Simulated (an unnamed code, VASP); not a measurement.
# EuDy in two plane-wave programs, part 2 of 2

One calculation is typed for both programs; each brings its own data sets and cutoff. How far apart do they land? The cell is invented: As first built, before any earlier steps moved the atoms: it takes the DyHg structure with some of its atoms replaced by other elements, volume scaled by an estimate. It may not be a known or stable phase. The cell comes out of the VASP series on this material, whose earlier steps may have relaxed, scaled or displaced it; both programs get it as it stands.

VASP 6.6.1 and the unnamed code.

So far: The starting structure; VASP: relaxation of cell and atoms, PBE with D4.

In doubt: a part-filled 4f shell, where there is one, can sit in one of many states, so energies may not be the lowest and differences between runs may mislead; derivatives with an open 4f shell can jump between states, which bears on forces and vibrations.

## (3) the unnamed code: relaxation of cell and atoms, PBE with D4

Level of this step: the unnamed code beside VASP: Kohn-Sham DFT, plane waves, PBE with D4 (unnamed code).

The unnamed code runs on its default PAW (the set named soft_2) files.

The same cell, functional, mesh and smearing now go to the unnamed code, which takes its cutoff from its data sets.

Input file input.yaml:

```yaml
crystal:
  lattice:
    - [4.1036355803, 0.0, 0.0]
    - [0.0, 4.1036355803, 0.0]
    - [0.0, 0.0, 4.1036355803]
  atoms:
    - { symbol: Dy, position: [0.0, 0.0, 0.0], spin: 5.0 }
    - { symbol: Eu, position: [0.5, 0.5, 0.5], spin: -7.0 }
hamiltonian:
  xc: pbe
  pseudopotentials: { kind: paw }
  dispersion: d4
magnetization:
  spin_polarized: true
kpoints:
  mp_grid: { grid: [6, 6, 6] }
scf:
  occupations: { method: fermi_dirac, width: 0.05 }
relax:
  f_tol: 0.01
  max_steps: 60
  cell: { stress_tol: 0.05 }
output:
  forces: true
  stress: true
  write_density: true
  write_potential: true
  elf: true
  volumetric_format: npy
```

Run with:

```console
$ dft run input.yaml --threads 4 --pin off --max-ram 9216MiB --backend cpu --events-out ev --progress --plain --runs-dir out
```

Numbers of over 12 decimals in the logs are rounded to 6 here.

The program printed:

```text
Engine: dft, aarch64-unknown-linux-gnu
Pseudopotentials: kind: paw
Pseudopotential: Dy, paw, valence charge 20, recommended cutoff 420 eV (normal), Dy.paw
Pseudopotential: Eu, paw, valence charge 17, recommended cutoff 420 eV (normal), Eu.paw
Functional definition: PBE
  parameter kappa = 0.804
  parameter beta = 0.066725
  exchange = pbe_x(kappa = kappa, mu = beta*pi^2/3)
  correlation = pbe_c(beta = beta)
Crystal: 2 atoms, lattice volume = 69.105 Å³
Basis set: ecut = 420 eV, 1357 PW (Γ), exchange–correlation on 60×60×60 points (8 copies of the dense FFT grid, shifted against one another)
Bands: 30, of which v1, the nominal top of the filled ones, is band 19 counted from 1 (18 counted from 0)
Symmetry: 48 space group operations
Space group: Pm-3m (ITA 221), of the structure as read, at distance tolerance 4.1e-5 Å
Magnetic group: BNS 221.92 (UNI 1594), of the structure as read, at distance tolerance 4.1e-5 Å
k-points: 20 of 216
Non-local potential: Dy, projectors of the file, l = 0: 3, l = 1: 2, l = 2: 2, l = 3: 3
Non-local potential: Eu, projectors of the file, l = 0: 3, l = 1: 2, l = 2: 2, l = 3: 3
PAW form: soft (Blöchl's): semilocal exchange-correlation on the pseudo side does not see the compensation charge
PAW one-centre angular grid: Dy, 590 points (default); XC on 64 Gauss nodes
PAW one-centre angular grid: Eu, 590 points (default); XC on 64 Gauss nodes
Initial density: superposition of atomic densities (chi_scale 0.1, normalization cell)
Starting moments: Σ|m| = 12 μB on 2 of 2 sites
Initial wavefunctions: pseudopotential atomic-orbital guess
Functional: x = pbe(κ = 0.804, μ = 0.219515), c = pbe(β = 0.066725)
iter 1 solved again at ethr=1.72e-3 eV; its pass at ethr=3.10e-3 eV (dr2=6.36e-1 eV) is discarded
SCF iter   1: F=—  HF=-19370.930258 eV  |F-HF|=—  |Δ(HF+E_count)|=         —  Δρ=3.55e-2 (↑1.65e-2 ↓3.55e-2)  dr2=6.36e-1  dr2_m=3.62e-1  M=-2.348 μB ∫|m|=11.614 μB  β_m=0.30  ethr=1.72e-3  ⟨swp⟩=1.0  Hψ=5845  notcnv=0
Mixer restart at iter 1: flushing history
preconditioner: auto → Kerker (q_TF=auto, 2.459 Å⁻¹)  [metal: Δε(μ)=0.009 eV  Ē_g=11.057 eV  σ=0.050 eV  W_gap=0.05  n_scr=18 (ndim 8)  ℏωp=25.7 eV  f_vac=0.000  D(μ)=25.72/eV (n_scr^D=618)]
spin=Collinear: Kerker preconditioning applied to the charge; magnetization (m = ρ↑ − ρ↓) channel mixes plain (no charge-response kernel on spin).
SCF iter   2: F=—  HF=-19371.260472 eV  |F-HF|=—  |Δ(HF+E_count)|=         —  Δρ=2.40e-2 (↑1.20e-2 ↓2.40e-2)  dr2=2.58e-1  dr2_m=1.76e-1  M=-2.339 μB ∫|m|=11.597 μB  β_m=0.30  ethr=1.72e-3  ⟨swp⟩=3.3  Hψ=2321  notcnv=0
Mixer restart at iter 2: flushing history
SCF iter   3: F=—  HF=-19372.203468 eV  |F-HF|=—  |Δ(HF+E_count)|=         —  Δρ=1.95e-2 (↑8.70e-3 ↓1.95e-2)  dr2=1.43e-1  dr2_m=1.04e-1  M=-2.361 μB ∫|m|=11.577 μB  β_m=1.00  ethr=6.97e-4  ⟨swp⟩=2.8  Hψ=1905  notcnv=0  defer=42
Mixer restart at iter 3: flushing history
SCF iter   4: F=—  HF=-19372.076099 eV  |F-HF|=—  |Δ(HF+E_count)|=   1.27e-1  Δρ=6.57e-3 (↑2.10e-3 ↓6.57e-3)  dr2=6.52e-2  dr2_m=5.60e-3  M=-2.412 μB ∫|m|=11.639 μB  β_m=0.30  ethr=1.35e-4  ⟨swp⟩=4.0  Hψ=2829  notcnv=0  defer=48
SCF iter   5: F=—  HF=-19372.093591 eV  |F-HF|=—  |Δ(HF+E_count)|=   1.75e-2  Δρ=6.02e-3 (↑1.67e-3 ↓6.02e-3)  dr2=4.59e-2  dr2_m=5.13e-3  M=-2.423 μB ∫|m|=11.643 μB  β_m=0.65  ethr=1.35e-4  ⟨swp⟩=3.0  Hψ=2038  notcnv=0  defer=57
SCF iter   6: F=—  HF=-19372.146574 eV  |F-HF|=—  |Δ(HF+E_count)|=   5.30e-2  Δρ=3.49e-3 (↑1.36e-3 ↓3.49e-3)  dr2=2.12e-2  dr2_m=1.45e-3  M=-2.442 μB ∫|m|=11.660 μB  β_m=0.61  ethr=1.24e-4  ⟨swp⟩=3.1  Hψ=2394  notcnv=0  defer=74
SCF iter   7: F=—  HF=-19372.168633 eV  |F-HF|=—  |Δ(HF+E_count)|=   2.21e-2  Δρ=2.28e-3 (↑6.32e-4 ↓2.28e-3)  dr2=4.68e-3  dr2_m=6.02e-4  M=-2.469 μB ∫|m|=11.659 μB  β_m=0.81  ethr=5.73e-5  ⟨swp⟩=3.6  Hψ=2739  notcnv=0  defer=75
SCF iter   8: F=—  HF=-19372.170123 eV  |F-HF|=—  |Δ(HF+E_count)|=   1.49e-3  Δρ=2.19e-3 (↑3.51e-4 ↓2.19e-3)  dr2=3.92e-3  dr2_m=7.61e-4  M=-2.479 μB ∫|m|=11.660 μB  β_m=0.72  ethr=1.27e-5  ⟨swp⟩=2.5  Hψ=2428  notcnv=0  defer=84
SCF iter   9: F=—  HF=-19372.170822 eV  |F-HF|=—  |Δ(HF+E_count)|=   6.98e-4  Δρ=6.06e-4 (↑1.72e-4 ↓6.06e-4)  dr2=1.28e-4  dr2_m=8.22e-5  M=-2.485 μB ∫|m|=11.646 μB  β_m=0.86  ethr=1.06e-5  ⟨swp⟩=2.4  Hψ=2301  notcnv=0  defer=84
SCF iter  10: F=—  HF=-19372.171240 eV  |F-HF|=—  |Δ(HF+E_count)|=   4.18e-4  Δρ=2.13e-4 (↑5.85e-5 ↓2.13e-4)  dr2=2.13e-5  dr2_m=8.28e-6  M=-2.494 μB ∫|m|=11.645 μB  β_m=0.93  ethr=3.47e-7  ⟨swp⟩=2.1  Hψ=2207  notcnv=0  defer=84
SCF iter  11: F=—  HF=-19372.173852 eV  |F-HF|=—  |Δ(HF+E_count)|=   2.61e-3  Δρ=4.23e-5 (↑3.34e-5 ↓4.23e-5)  dr2=2.24e-6  dr2_m=4.00e-7  M=-2.500 μB ∫|m|=11.646 μB  β_m=0.96  ethr=5.77e-8  ⟨swp⟩=2.7  Hψ=2224  notcnv=0  defer=84
SCF iter  12: F=—  HF=-19372.173854 eV  |F-HF|=—  |Δ(HF+E_count)|=   1.58e-6  Δρ=1.38e-5 (↑1.12e-5 ↓1.38e-5)  dr2=3.26e-7  dr2_m=2.99e-8  M=-2.500 μB ∫|m|=11.646 μB  β_m=0.98  ethr=6.04e-9  ⟨swp⟩=2.1  Hψ=1809  notcnv=0  defer=84
SCF iter  13: F=—  HF=-19372.173854 eV  |F-HF|=—  |Δ(HF+E_count)|=   1.77e-7  Δρ=4.30e-6 (↑2.98e-6 ↓4.30e-6)  dr2=3.48e-8  dr2_m=3.09e-9  M=-2.500 μB ∫|m|=11.646 μB  β_m=0.99  ethr=8.82e-10  ⟨swp⟩=2.0  Hψ=1870  notcnv=0  defer=84
SCF iter  14: F=—  HF=-19372.173854 eV  |F-HF|=—  |Δ(HF+E_count)|=   2.63e-8  Δρ=3.08e-6 (↑1.17e-6 ↓3.08e-6)  dr2=1.00e-8  dr2_m=7.85e-10  M=-2.500 μB ∫|m|=11.646 μB  β_m=1.00  ethr=9.42e-11  ⟨swp⟩=2.0  Hψ=1876  notcnv=0  defer=84
SCF iter  15: F=-19372.173854 eV  HF=-19372.173854 eV  |F-HF|=1.04e-7  |Δ(HF+E_count)|=   9.96e-9  Δρ=1.11e-5 (↑3.57e-7 ↓1.11e-5)  dr2=9.97e-8  dr2_m=1.96e-8  M=-2.500 μB ∫|m|=11.646 μB  ethr=2.71e-11  ⟨swp⟩=6.5  Hψ=6812  notcnv=0
SCF 1 converged in 15 iterations: F = -19372.173854 eV  dr2 = 9.97e-8
  greatest PAW one-centre occupation: 1.001 electrons in one spin orbital (limit 2), on the Eu atom at site 1 (counted from 0), in its partial waves of l = 0
relax step   1: F+E_penalty+E_count = -19372.17385363 eV  Δ(F+E_penalty+E_count) = +0.000e0 eV  max|allowed force component| = 1.364e-29 eV/Å  Δτ_max = 0.0000 Å  P = +0.747 GPa  Ω = 69.105 Å³  (15 SCF iters, dr2 threshold 1.00e-7 eV, accepted)
[...]
relax step   2: F+E_penalty+E_count = -19372.17787566 eV  Δ(F+E_penalty+E_count) = -4.022e-3 eV  max|allowed force component| = 2.380e-29 eV/Å  Δτ_max = 0.0000 Å  P = +0.341 GPa  Ω = 70.422 Å³  energy of the carried Pulay correction = -4.283e-4 eV  (10 SCF iters, dr2 threshold 2.00e-7 eV, accepted)
[...]
relax step   3: F+E_penalty+E_count = -19372.17877585 eV  Δ(F+E_penalty+E_count) = -9.002e-4 eV  max|allowed force component| = 5.095e-30 eV/Å  Δτ_max = 0.0000 Å  P = +0.015 GPa  Ω = 71.572 Å³  energy of the carried Pulay correction = -7.913e-4 eV  (10 SCF iters, dr2 threshold 2.00e-7 eV, accepted)
[...]
relax step   4: F+E_penalty+E_count = -19372.17956457 eV  Δ(F+E_penalty+E_count) = -7.887e-4 eV  max|allowed force component| = 4.470e-30 eV/Å  Δτ_max = 0.0000 Å  P = +0.015 GPa  Ω = 71.572 Å³  stress off target by 1.50e-2 GPa  SCF on the basis re-selected at this cell (its energy is not comparable with the rows above)  (11 SCF iters)
basis re-selected at this cell: Δ(F+E_penalty+E_count) = -7.887e-4 eV, ΔP = -0.000 GPa vs the last step (what re-selecting the basis moved, of the pressure what is left beyond the Pulay correction that the steps carried, after the strain that the cell walked since its last selection, with what the two solves' SCF thresholds leave and, on support functions, any second-order correction that the steps lacked; it is no m [...]
SCF converged after 11 iterations
Magnetization: -2.5465 μB (17.2268 up, 19.7732 down)
Absolute magnetization: 11.6487 μB (∫|ρ↑−ρ↓|, with the PAW one-centre terms)
Spin contamination: 4.5463 ħ² per cell (⟨S²⟩ above its minimum at these occupations)
Per-site moments (μB) at R_I (Å): [(4.530247, 1.483212), (-6.868983, 1.483212)]
Free energy (F): -19372.179565 eV
Harris-Foulkes:  -19372.179565 eV  (|F-HF|=3.64e-12)
Internal energy: -19372.118385 eV  (E = F + TS)
E sigma→0 (E₀):  -19372.148975 eV
Entropy (-TS):   -0.061180 eV (-30.590 meV/atom)
Fermi energy:    10.895878 eV
--- Per-component energies (eV) ---
  E_band       = -46.019461
  E_kinetic    = 714.943317
  E_local      = -5651.431858  (includes V_loc(G=0)·N_el)
  E_nonlocal   = 1256.248084
  E_hartree    = 2305.002434
  E_xc         = -358.516874
  E_vxc        = -410.899422  (∫ρ·V_xc dr)
  E_paw        = -13302.313052  (= ΣΔE_a)
  E_vpaw       = -564.884253  (= ΣTr[D̂ρ^β])
  E_aug_tail   = -0.000003  (compensation charges beyond the density's cutoff)
  E_ewald      = -4335.611652
  E_disp       = -0.438782  (pairwise vdW)
  E_smearing   = -0.061180  (= −TS)
  E_closure    = -0.000000  (closes the sum)
  Σ components = -19372.179565   (vs F -19372.179565, Δ=0.00e0)
--- Forces (eV/Å), atoms counted from 1 ---
  atom   1  Dy    -0.00000000    -0.00000000     0.00000000
  atom   2  Eu     0.00000000    -0.00000000    -0.00000000
  max |Σ_I F_I| component: 7.89e-30 eV/Å
--- Stress (GPa, compression-positive) ---
        0.014999      -0.000000       0.000000
       -0.000000       0.014999      -0.000000
        0.000000      -0.000000       0.014999
  P = ⅓ Tr σ = 0.0150 GPa (0.150 kbar)
--- Band table (eV; the first three rows and the last of 40) ---
  k-point 0 ↑: bands = [... 15 lower, 8.3525, 9.9127, 9.9127, 13.3250, 13.3250, 13.3250, 14.9777, 14.9777, ... 7 higher]
  k-point 1 ↑: bands = [... 15 lower, 8.3555, 10.1238, 10.1265, 13.1862, 13.1862, 13.4629, 14.4294, 14.8049, ... 7 higher]
  k-point 2 ↑: bands = [... 15 lower, 8.3623, 10.2144, 10.7128, 13.0095, 13.0095, 13.2087, 13.7942, 14.1932, ... 7 higher]
  k-point 19 ↓: bands = [... 15 lower, 10.8181, 10.8181, 10.8181, 10.9764, 10.9764, 10.9764, 11.3916, 11.3916, ... 7 higher]
--- Relaxed structure (3 steps of the walk, 3 accepted, 1 SCFs on fresh bases) ---
  F+E_penalty+E_count = -19372.17956457 eV   max|allowed force component| = 4.470e-30 eV/Å   (the final SCF, on the basis selected at the relaxed cell)
  cell:  # Å, volume = 71.5725 Å³
    - [4.151917, 0, 0]
    - [0, 4.151917, 0]
    - [0, 0, 4.151917]
  atoms:
    - { symbol: Dy, position: [0, 0, 0] }
    - { symbol: Eu, position: [0.5, 0.5, 0.5] }
```

The job ended after 8.2 s (4 threads of Arm Neoverse V2, shared host; peak memory 0.43 GiB).

## (4) Side by side

Known differences besides the PAW data sets themselves: both relaxations stop at a tolerance, which leaves soft axes loose, and VASP keeps its plane-wave basis; the cutoff is 420 eV in the unnamed code and 450 eV in VASP; VASP leaves aspherical gradient terms in its spheres out (LASPH is not set), the unnamed code keeps them; the unnamed code adds a Pulay correction to the stress that steers its cell, VASP none; site moments are counted in spheres of each program's own size. Total energies have different zeros and are not compared.

Both answers:

```
                                         quantity  unnamed  VASP  difference
                                      volume (Å³)   71.57  68.77     +4.07 %
edge a after relaxation, in the typed setting (Å)   4.152  4.097     +1.34 %
                                total moment (μB)   -2.55  -2.40       -0.15
                               moment on Eu2 (μB)   -6.87  -6.57       -0.30
                               moment on Dy1 (μB)    4.53   4.54       -0.01
```

The walks stopped with 0.01 GPa left in the unnamed code and 0.02 GPa in VASP; each walk ends within a tolerance, so the volume difference is uncertain by about these residues over the bulk modulus, most in soft cells.

A further unnamed-code single point at VASP's end cell gives 0.93 GPa where VASP has 0.02 GPa.

## (5) Summary of results

| Item | Value |
| --- | --- |
| difference in volume (relaxation of cell and atoms, PBE with D4) | 4.1 % |

The difference in volume is 4.1 % (relaxation of cell and atoms, PBE with D4), beyond the 1.2 % picked in this series as the mark of a large difference, as far as the stopping tolerances let one tell. A pressure difference of 0.91 GPa at VASP's end cell goes with 4.1 % of volume, which implies a bulk modulus near 23 GPa: the cell is soft, so a small pressure moves it far. Differences of this kind measure data sets and numerical settings, not the functional's error against experiment.

## Correction: LASPH was left off

The run discussed here is shown in an earlier part, not in this one.

The input of VASP's cell relaxation of EuDy at PBE with D4 with 34.55 Å³ of cell an atom doesn't set LASPH, which is off by default. Inside the PAW spheres, exchange and correlation then miss part of what the density's non-spherical shape contributes. That usually matters most for d and f shells, such as those of Dy and Eu, and VASP doesn't warn of it.

The rerun turns LASPH on. Its thresholds are tighter too, and the first input is also run with tightened thresholds, to tell their effect from the setting's. Changes to INCAR:

```diff
-EDIFF = 1E-06
+EDIFF = 1E-08
-NELM = 100
+NELM = 300
-NSW = 60
+NSW = 200
-EDIFFG = -0.01
+EDIFFG = -0.0035
+KPAR = 2
+LASPH = .TRUE.
```

KPAR shares the k points among the ranks. Before and after:

| run | LASPH | volume (Å³/atom) | lattice constant a (Å) | moment of the cell (μB) | largest atomic moment (μB) |
| --- | --- | --- | --- | --- | --- |
| first run | off | 34.385 | 4.097 | 2.402 | 6.573 |
| tighter thresholds | off | 34.336 | 4.095 | 2.401 | 6.573 |
| rerun | on | 34.854 | 4.116 | 2.502 | 6.583 |

The first run was on 1 MPI rank of AMD EPYC 7R43 (Zen 3), shared host. The new runs used another build of VASP 6.6.1, on 2 MPI ranks of AMD EPYC (Zen 4) in a virtual machine, shared host.

The volume goes from 34.385 to 34.854 Å³/atom (+1.4 %), the lattice constant a goes from 4.097 to 4.116 Å (+0.5 %) and the moment of the cell goes from 2.402 to 2.502 μB (+4.2 %). An open f shell has many self-consistent states close together, and a small change of settings can tip a run from one into another. So part of these changes can be a change of state, and no run here is shown to hold the lowest.

Beside the unnamed code, whose run is unchanged (differences are the unnamed code less VASP):

| quantity | unnamed code | VASP, first | VASP, rerun | difference, first | difference, rerun |
| --- | --- | --- | --- | --- | --- |
| volume (Å³/atom), the unnamed code on PAW | 35.786 | 34.385 | 34.854 | +1.401 | +0.932 |
| moment of the cell (μB), the unnamed code on PAW | 2.546 | 2.402 | 2.502 | +0.145 | +0.044 |

The rerun lies closer to the unnamed code in every row.

[Lines on the potential files, build, host, timing and source positions are cut from VASP's logs without a mark.]

[Logs are printed without paths, hosts, clocks, repeated set-up lines and the standing remarks that a program may print on its own settings, such as how far it seeks lower states.]

[Hosts, paths, dates, database ids (printed as entryN), source tags and the programs' standing remarks are cut or masked in the printed files.]
